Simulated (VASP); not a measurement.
# Vibrations of GaAs: a test of the settings, part 2 of 2

How far do the zone-centre frequencies of GaAs depend on the numerical settings? The starting structure is a measured crystal structure from the Crystallography Open Database.

VASP 6.6.1.

Results so far: reference T2 269.3 cm⁻¹.

## (3) Modes with a 5×5×5 mesh

Level of this step: LDA; plane waves and PAW (As, Ga_d) (VASP).

Against step 2 the input has a 5×5×5 mesh.

INCAR

```
SYSTEM = GaAs
PREC = Accurate
ENCUT = 450
EDIFF = 1E-08
NELM = 100
ISMEAR = 0
SIGMA = 0.03
LREAL = .FALSE.
ALGO = Normal
GGA = CA
NBANDS = 15
LORBIT = 11
LWAVE = .FALSE.
LCHARG = .FALSE.
KPAR = 4
IBRION = 8
LEPSILON = .TRUE.
ISIF = 2
```

POSCAR

```
GaAs
1.0
    0.0000000000      2.8047129465      2.8047129465
    2.8047129465      0.0000000000      2.8047129465
    2.8047129465      2.8047129465      0.0000000000
As Ga
1 1
Direct
    0.7500000000      0.7500000000      0.7500000000
    0.0000000000      0.0000000000      0.0000000000
```

KPOINTS

```
Automatic mesh
0
Gamma
5 5 5
0 0 0
```

Potentials, in the order of the species: As and Ga_d (LDA family, release 64).

The run is started by

```console
$ mpirun -np 4 vasp_std
```

Log:

```text
[... set-up lines as in an earlier step ...]
 entering main loop
       N       E                     dE             d eps       ncg     rms          rms(c)
DAV:   1     0.804240661394E+02    0.80424E+02   -0.83566E+03   300   0.147E+03
DAV:   2    -0.346051971130E+01   -0.83885E+02   -0.80262E+02   335   0.306E+02
DAV:   3    -0.972209769960E+01   -0.62616E+01   -0.62373E+01   356   0.682E+01
DAV:   4    -0.982018769146E+01   -0.98090E-01   -0.98076E-01   328   0.966E+00
[...]
DAV:  11    -0.957307143482E+01   -0.54957E-05   -0.71858E-06   335   0.418E-02    0.244E-03
DAV:  12    -0.957307131605E+01    0.11876E-06   -0.50037E-07   426   0.101E-02    0.195E-03
DAV:  13    -0.957307131823E+01   -0.21755E-08   -0.74531E-08   356   0.216E-03
   1 F= -.95730713E+01 E0= -.95730713E+01  d E =-.268296E-14
 Linear response reoptimize wavefunctions to high precision
DAV:   1    -0.957307131829E+01   -0.58208E-10   -0.13535E-09   319   0.296E-04
DAV:   2    -0.957307131834E+01   -0.52751E-10   -0.12739E-10   206   0.118E-04
 Linear response G [H, r] |phi>, progress :
  Direction:   1
[...]
RMM:  15    -0.447010076803E-01   -0.29981E-07   -0.13230E-05   576   0.179E-04    0.560E-08
 first order change of Fermi-energy  -0.51790E-04
 force on displaced ion       1 direction 1 :  -9.727   0.000   0.000
 Born effective charge ion    1 direction 1 :  -3.885   0.000   0.000
 Linear response progress:
  Degree of freedom:   2/  2
       N       E                     dE             d eps       ncg     rms          rms(c)
RMM:   1    -0.167295209258E+00   -0.16730E+00    0.11048E-01  1021   0.853E+00
RMM:   2    -0.165221402640E+00    0.20738E-02   -0.21699E-02  1500   0.133E+00    0.444E-02
RMM:   3    -0.165735451426E+00   -0.51405E-03   -0.34630E-03  1567   0.399E-01    0.279E-02
RMM:   4    -0.165617143415E+00    0.11831E-03   -0.21010E-03  1675   0.181E-01    0.915E-03
[...]
RMM:  15    -0.165578407453E+00   -0.91773E-07   -0.21803E-05  1588   0.447E-04    0.251E-07
RMM:  16    -0.165578410553E+00   -0.31000E-08   -0.22373E-05  1198   0.441E-04    0.146E-07
RMM:  17    -0.165578428705E+00   -0.18152E-07   -0.22815E-05  1100   0.439E-04    0.467E-08
 first order change of Fermi-energy   0.21067E-03
 force on displaced ion       2 direction 1 :  -9.710   0.000   0.000
 Born effective charge ion    2 direction 1 :   1.968   0.000   0.000
 Born effective charges drift removed
 Linear response finished
```

Wall time 51 s (4 MPI ranks of Intel Xeon Platinum 8259CL at 2.50GHz (Skylake/Cascade Lake), shared host); peak memory 0.72 GiB.

OUTCAR, selected parts (step 3):

```text
  Total        0.0006196      0.0006196      0.0006196     -0.0000000      0.0000000     -0.0000000
  in kB        0.0224972      0.0224972      0.0224972     -0.0000000      0.0000000     -0.0000000
  external PRESSURE =       0.0224972 kB  Pullay stress =       0.0000000 kB

 POSITION                                       TOTAL-FORCE (eV/Angst)
 -----------------------------------------------------------------------------------
      4.20707      4.20707      4.20707         0.000000      0.000000      0.000000
      0.00000      0.00000      0.00000        -0.000000     -0.000000     -0.000000
 -----------------------------------------------------------------------------------
    total drift:                               -0.000001     -0.000001     -0.000001

 MACROSCOPIC STATIC DIELECTRIC TENSOR (including local field effects in DFT)
 ------------------------------------------------------
          87.580625     0.000000     0.000000
          -0.000000    87.580625     0.000000
           0.000000    -0.000000    87.580625
 ------------------------------------------------------

 MACROSCOPIC STATIC DIELECTRIC TENSOR IONIC CONTRIBUTION
 ------------------------------------------------------
           3.631085     0.000000     0.000000
           0.000000     3.631085     0.000000
           0.000000     0.000000     3.631085
 ------------------------------------------------------

[... 1 part as in an earlier step ...]

[... 1 further part left out ...]
```

With a 5×5×5 mesh the mode is T2 270.5 cm⁻¹, +1.2 cm⁻¹ from the reference.

## (4) Modes with a cutoff of 280 eV

Against step 2 the input has ENCUT = 280.

INCAR: that of step 3 with these lines changed.

```diff
@@ -2,3 +2,3 @@
 PREC = Accurate
-ENCUT = 450
+ENCUT = 280
 EDIFF = 1E-08
```

POSCAR is that of step 3.

KPOINTS

```
Automatic mesh
0
Gamma
10 10 10
0 0 0
```

The run is started by

```console
$ mpirun -np 4 vasp_std
```

Log:

```text
[... set-up lines as in an earlier step ...]
 entering main loop
       N       E                     dE             d eps       ncg     rms          rms(c)
DAV:   1     0.641705638652E+02    0.64171E+02   -0.67804E+03  1425   0.119E+03
DAV:   2    -0.533215018616E+01   -0.69503E+02   -0.66709E+02  1662   0.239E+02
DAV:   3    -0.981491663873E+01   -0.44828E+01   -0.44741E+01  1634   0.561E+01
DAV:   4    -0.987109510916E+01   -0.56178E-01   -0.56173E-01  1777   0.696E+00
[...]
DAV:  11    -0.963859663911E+01   -0.47584E-05   -0.63129E-06  1592   0.378E-02    0.243E-03
DAV:  12    -0.963859653622E+01    0.10288E-06   -0.42128E-07  1924   0.865E-03    0.188E-03
DAV:  13    -0.963859653668E+01   -0.45657E-09   -0.62601E-08  1732   0.196E-03
   1 F= -.96385965E+01 E0= -.96385965E+01  d E =-.414903E-11
 Linear response reoptimize wavefunctions to high precision
DAV:   1    -0.963859653666E+01    0.14552E-10   -0.12219E-09  1375   0.282E-04
DAV:   2    -0.963859653665E+01    0.12733E-10   -0.11555E-10  1027   0.109E-04
 Linear response G [H, r] |phi>, progress :
  Direction:   1
[...]
RMM:  14    -0.444163581778E-01    0.45288E-07    0.34939E-07  4578   0.114E-05    0.735E-08
 first order change of Fermi-energy   0.39124E+00
 force on displaced ion       1 direction 1 :  -9.651   0.000   0.000
 Born effective charge ion    1 direction 1 :  -2.196   0.000   0.000
 Linear response progress:
  Degree of freedom:   2/  2
       N       E                     dE             d eps       ncg     rms          rms(c)
RMM:   1    -0.167497386250E+00   -0.16750E+00    0.85682E-02  6490   0.822E+00
RMM:   2    -0.165523887663E+00    0.19735E-02   -0.24638E-02  9728   0.128E+00    0.449E-02
RMM:   3    -0.165730240097E+00   -0.20635E-03   -0.35292E-03  9994   0.372E-01    0.278E-02
RMM:   4    -0.165554950809E+00    0.17529E-03   -0.13741E-03 10740   0.161E-01    0.930E-03
[...]
RMM:  16    -0.165561460887E+00    0.25500E-07   -0.40235E-07  8033   0.335E-05    0.401E-07
RMM:  17    -0.165561464934E+00   -0.40467E-08   -0.37931E-07  7842   0.308E-05    0.131E-07
RMM:  18    -0.165561459320E+00    0.56142E-08   -0.36814E-07  7157   0.294E-05    0.277E-08
 first order change of Fermi-energy  -0.39434E+00
 force on displaced ion       2 direction 1 :  -9.685   0.000   0.000
 Born effective charge ion    2 direction 1 :   2.054   0.000   0.000
 Born effective charges drift removed
 Linear response finished
```

The job ended after 80 s (4 MPI ranks; peak memory 0.91 GiB; 5.3 min of CPU time).

Parts of OUTCAR (step 4):

```text
  Total       -0.1324845     -0.1324845     -0.1324845      0.0000000      0.0000000     -0.0000000
  in kB       -4.8103917     -4.8103917     -4.8103917      0.0000000      0.0000000     -0.0000000
  external PRESSURE =      -4.8103917 kB  Pullay stress =       0.0000000 kB

 POSITION                                       TOTAL-FORCE (eV/Angst)
 -----------------------------------------------------------------------------------
      4.20707      4.20707      4.20707        -0.000000     -0.000000     -0.000000
      0.00000      0.00000      0.00000         0.000000      0.000000      0.000000
 -----------------------------------------------------------------------------------
    total drift:                               -0.000003     -0.000003     -0.000002

 MACROSCOPIC STATIC DIELECTRIC TENSOR (including local field effects in DFT)
 ------------------------------------------------------
          22.118237     0.000000    -0.000000
          -0.000000    22.118237     0.000000
          -0.000000    -0.000000    22.118237
 ------------------------------------------------------

 MACROSCOPIC STATIC DIELECTRIC TENSOR IONIC CONTRIBUTION
 ------------------------------------------------------
           1.925230     0.000000     0.000000
           0.000000     1.925230    -0.000000
           0.000000    -0.000000     1.925230
 ------------------------------------------------------

[... 1 part as in an earlier step ...]

[... 1 further part left out ...]
```

With a cutoff of 280 eV the mode is T2 269.8 cm⁻¹, +0.5 cm⁻¹ from the reference.

## (5) Modes with a 12×12×12 mesh

Against step 2 the input has a 12×12×12 mesh.

INCAR: that of step 4 with these lines changed.

```diff
@@ -2,3 +2,3 @@
 PREC = Accurate
-ENCUT = 280
+ENCUT = 450
 EDIFF = 1E-08
```

POSCAR is that of step 4.

KPOINTS

```
Automatic mesh
0
Gamma
12 12 12
0 0 0
```

The run is started by

```console
$ mpirun -np 4 vasp_std
```

Log:

```text
[... set-up lines as in an earlier step ...]
 entering main loop
       N       E                     dE             d eps       ncg     rms          rms(c)
DAV:   1     0.791683672575E+02    0.79168E+02   -0.84682E+03  2184   0.153E+03
DAV:   2    -0.357451105715E+01   -0.82743E+02   -0.79432E+02  2405   0.301E+02
DAV:   3    -0.977751318646E+01   -0.62030E+01   -0.61782E+01  2741   0.677E+01
DAV:   4    -0.987385241665E+01   -0.96339E-01   -0.96326E-01  2514   0.941E+00
[...]
DAV:  11    -0.964176926915E+01   -0.47862E-05   -0.66004E-06  2510   0.400E-02    0.242E-03
DAV:  12    -0.964176915819E+01    0.11096E-06   -0.46646E-07  3057   0.974E-03    0.192E-03
DAV:  13    -0.964176915930E+01   -0.11141E-08   -0.69250E-08  2713   0.209E-03
   1 F= -.96417692E+01 E0= -.96417692E+01  d E =-.283893E-11
 Linear response reoptimize wavefunctions to high precision
DAV:   1    -0.964176915942E+01   -0.11460E-09   -0.12231E-09  2191   0.287E-04
DAV:   2    -0.964176915942E+01   -0.36380E-11   -0.11350E-10  1479   0.111E-04
 Linear response G [H, r] |phi>, progress :
  Direction:   1
[...]
RMM:  12    -0.445030843390E-01   -0.71867E-08    0.72459E-10 14835   0.157E-05    0.611E-07
 first order change of Fermi-energy   0.27499E+00
 force on displaced ion       1 direction 1 :  -9.633   0.000   0.000
 Born effective charge ion    1 direction 1 :  -2.116   0.000   0.000
 Linear response progress:
  Degree of freedom:   2/  2
       N       E                     dE             d eps       ncg     rms          rms(c)
RMM:   1    -0.167286246575E+00   -0.16729E+00    0.10504E-01 10626   0.850E+00
RMM:   2    -0.165530173898E+00    0.17561E-02   -0.25452E-02 16046   0.136E+00    0.441E-02
RMM:   3    -0.165774642466E+00   -0.24447E-03   -0.34695E-03 16734   0.399E-01    0.279E-02
RMM:   4    -0.165640315312E+00    0.13433E-03   -0.16171E-03 17757   0.172E-01    0.925E-03
[...]
RMM:  14    -0.165621843479E+00   -0.41073E-07   -0.10982E-07 17663   0.329E-05    0.336E-07
RMM:  15    -0.165621831589E+00    0.11890E-07   -0.72224E-08 14668   0.204E-05    0.110E-07
RMM:  16    -0.165621845368E+00   -0.13778E-07   -0.43190E-08 12386   0.150E-05    0.821E-08
 first order change of Fermi-energy  -0.27586E+00
 force on displaced ion       2 direction 1 :  -9.614   0.000   0.000
 Born effective charge ion    2 direction 1 :   2.049   0.000   0.000
 Born effective charges drift removed
 Linear response finished
```

Run time: 7.6 min. Hardware: 4 MPI ranks; peak memory 1.8 GiB; 30 min of CPU time.

Parts of OUTCAR (step 5):

```text
  Total       -0.0020320     -0.0020320     -0.0020320      0.0000000      0.0000000      0.0000000
  in kB       -0.0737801     -0.0737801     -0.0737801      0.0000000      0.0000000      0.0000000
  external PRESSURE =      -0.0737801 kB  Pullay stress =       0.0000000 kB

 MACROSCOPIC STATIC DIELECTRIC TENSOR (including local field effects in DFT)
 ------------------------------------------------------
          18.323334     0.000000     0.000000
           0.000000    18.323334     0.000000
           0.000000     0.000000    18.323334
 ------------------------------------------------------

 MACROSCOPIC STATIC DIELECTRIC TENSOR IONIC CONTRIBUTION
 ------------------------------------------------------
           1.856189     0.000000    -0.000000
           0.000000     1.856189    -0.000000
          -0.000000    -0.000000     1.856189
 ------------------------------------------------------

[... 2 parts as in an earlier step ...]

[... 1 further part left out ...]
```

With a 12×12×12 mesh the mode is T2 269.2 cm⁻¹, -0.1 cm⁻¹ from the reference.

## (6) Modes with finite displacements

Against step 2 the input has IBRION = 6, NFREE = 2, POTIM = 0.015 and no LEPSILON (also changed: NSW).

INCAR: that of step 5 with these lines changed.

```diff
@@ -15,4 +15,6 @@
 KPAR = 4
-IBRION = 8
-LEPSILON = .TRUE.
+IBRION = 6
+NFREE = 2
+POTIM = 0.015
+NSW = 1
 ISIF = 2
```

POSCAR is that of step 5.

KPOINTS

```
Automatic mesh
0
Gamma
10 10 10
0 0 0
```

The run is started by

```console
$ mpirun -np 4 vasp_std
```

Log:

```text
[... set-up lines as in an earlier step ...]
 entering main loop
       N       E                     dE             d eps       ncg     rms          rms(c)
[... 13 cycles as in an earlier step ...]
   1 F= -.96407555E+01 E0= -.96407555E+01  d E =-.347540E-11
[...]
2 F= -.96396715E+01 E0= -.96396715E+01  d E =-.150446E-17
[...]
3 F= -.96396715E+01 E0= -.96396715E+01  d E =-.364264E-16
[...]
4 F= -.96396764E+01 E0= -.96396764E+01  d E =-.509671E-16
[...]
5 F= -.96396764E+01 E0= -.96396764E+01  d E =-.528807E-16
 Finite differences progress:
  Degree of freedom:   2/  2
  Displacement:        2/  2
  Total:               4/  4
```

The job ended after 49 s (4 MPI ranks; peak memory 1.1 GiB; 3.2 min of CPU time).

OUTCAR, selected parts (step 6):

```text
  Total       -0.0037833     -0.0012244     -0.0012244      0.0000000      0.1148939      0.0000000
  in kB       -0.1373670     -0.0444554     -0.0444554      0.0000000      4.1716942      0.0000000
  external PRESSURE =      -0.0754259 kB  Pullay stress =       0.0000000 kB

 POSITION                                       TOTAL-FORCE (eV/Angst)
 -----------------------------------------------------------------------------------
      4.20707      4.20707      4.20707        -0.144267      0.000000      0.000000
     -0.01500      0.00000      0.00000         0.144267     -0.000000     -0.000000
 -----------------------------------------------------------------------------------
    total drift:                               -0.000732     -0.000001     -0.000001

  FREE ENERGIE OF THE ION-ELECTRON SYSTEM (eV)
  ---------------------------------------------------
  free  energy   TOTEN  =        -9.6396763947 eV

  energy  without entropy=       -9.6396763947  energy(sigma->0) =       -9.63967639

[... 2 parts as in an earlier step ...]

[... 1 further part left out ...]
[key lines of the parts left out:]
E-fermi :   4.2292
```

The last energy, forces and stress in OUTCAR belong to the last displaced cell, not to that of POSCAR.

With finite displacements the mode is T2 269.2 cm⁻¹, -0.1 cm⁻¹ from the reference.

## (7) All runs side by side

| run | T2 | method | core minutes |
| --- | --- | --- | --- |
| reference | 269.3 | perturbation theory | 13.9 |
| a 5×5×5 mesh | 270.5 | perturbation theory | 3.4 |
| a cutoff of 280 eV | 269.8 | perturbation theory | 5.33 |
| a 12×12×12 mesh | 269.2 | perturbation theory | 30.3 |
| finite displacements | 269.2 | finite displacements | 3.27 |

Modes are in cm⁻¹, degenerate ones as one, matched between runs by symmetry and order. A number in brackets counts the listed modes of one symmetry from the lowest. The symmetry labels come from an automatic analysis and can be wrong where levels nearly coincide. Core minutes are wall time times ranks of the run shown, on a shared host.

## (8) Results

| Property | Result |
| --- | --- |
| T2, reference | 269.3 cm⁻¹ |
| T2, a 5×5×5 mesh | 270.5 cm⁻¹ |
| T2, a cutoff of 280 eV | 269.8 cm⁻¹ |
| T2, a 12×12×12 mesh | 269.2 cm⁻¹ |
| T2, finite displacements | 269.2 cm⁻¹ |

What this shows: The largest change comes with a 5×5×5 mesh: +1.2 cm⁻¹ in T2. On finer settings the modes change by up to -0.1 cm⁻¹ in T2 with a 12×12×12 mesh. Other changes move the modes by more: +1.2 cm⁻¹ in T2 with a 5×5×5 mesh and +0.5 cm⁻¹ in T2 with a cutoff of 280 eV. The dielectric constants and Born charges in the logs aren't compared here; at a small gap they can be far off, and in a run without a gap they mean nothing. The frequencies are harmonic, and the splitting of polar modes by their long-range field is left out. Further runs on this material are not shown.

## Rerun: too coarse a k mesh for the dielectric tensor

The dielectric tensor of the phonon run in step 3 comes from a 5×5×5 mesh. It converges far more slowly with the k mesh than the energy does, because the transitions with the least energy weigh most and often lie in a small part of the zone. VASP doesn't warn of that, so only denser meshes can show it.

The rerun has a denser mesh (without the modes, to save time). Changes to INCAR:

```diff
-KPAR = 4
-IBRION = 8
```

KPOINTS:

```
Automatic mesh
0
Gamma
40 40 40
0 0 0
```

VASP rounds the bands to 16 for these ranks. The runs side by side:

| run | k mesh | ε∞ xx | wall time |
| --- | --- | --- | --- |
| first run | 5×5×5 | 87.581 | 51 s |
| the same again | 5×5×5 | 87.580 | 11 s (on 32 ranks) |
| test | 8×8×8 | 30.802 | 14 s (on 32 ranks) |
| test | 10×10×10 | 22.089 | 22 s (on 32 ranks) |
| test | 15×15×15 | 15.901 | 59 s (on 32 ranks) |
| test | 20×20×20 | 14.552 | 2.2 min (on 32 ranks) |
| test | 30×30×30 | 13.974 | 7.1 min (on 32 ranks) |
| rerun | 40×40×40 | 13.874 | 48 min |

The last two rows agree within 0.101 in ε∞, so these results are converged in this setting to about that. The first run was on 4 MPI ranks of Intel Xeon Platinum 8259CL at 2.50GHz (Skylake/Cascade Lake), shared host. The new runs used another build of VASP 6.6.1, and the rerun was on 8 MPI ranks of AMD EPYC (Zen 4) in a virtual machine, shared host.

The same test was made on these other runs of the study:

| run | quantity | first | rerun | wall time, on various hosts |
| --- | --- | --- | --- | --- |
| LDA phonon run, 10×10×10 mesh (step 4), rerun on 40×40×40 | ε∞ xx | 22.118 | 13.876 | 80 s (4 ranks) → 9.6 min (32 ranks) |
| LDA phonon run, 12×12×12 mesh (step 5), rerun on 48×48×48 | ε∞ xx | 18.323 | 13.853 | 7.6 min (4 ranks) → 65 min (8 ranks) |

ε∞ xx goes from 87.581 to 13.874 (-84.2 %). The new values replace the first ones. Whatever else rests on the first run is still printed as it gave it, and may be off too.

[Lines on the potential files, build, host, timing and source positions are cut from VASP's logs without a mark.]

[Logs are printed without paths, hosts, clocks, repeated set-up lines and the standing remarks that a program may print on its own settings, such as how far it seeks lower states.]

[Hosts, paths, dates, database ids (printed as entryN), source tags and the programs' standing remarks are cut or masked in the printed files.]
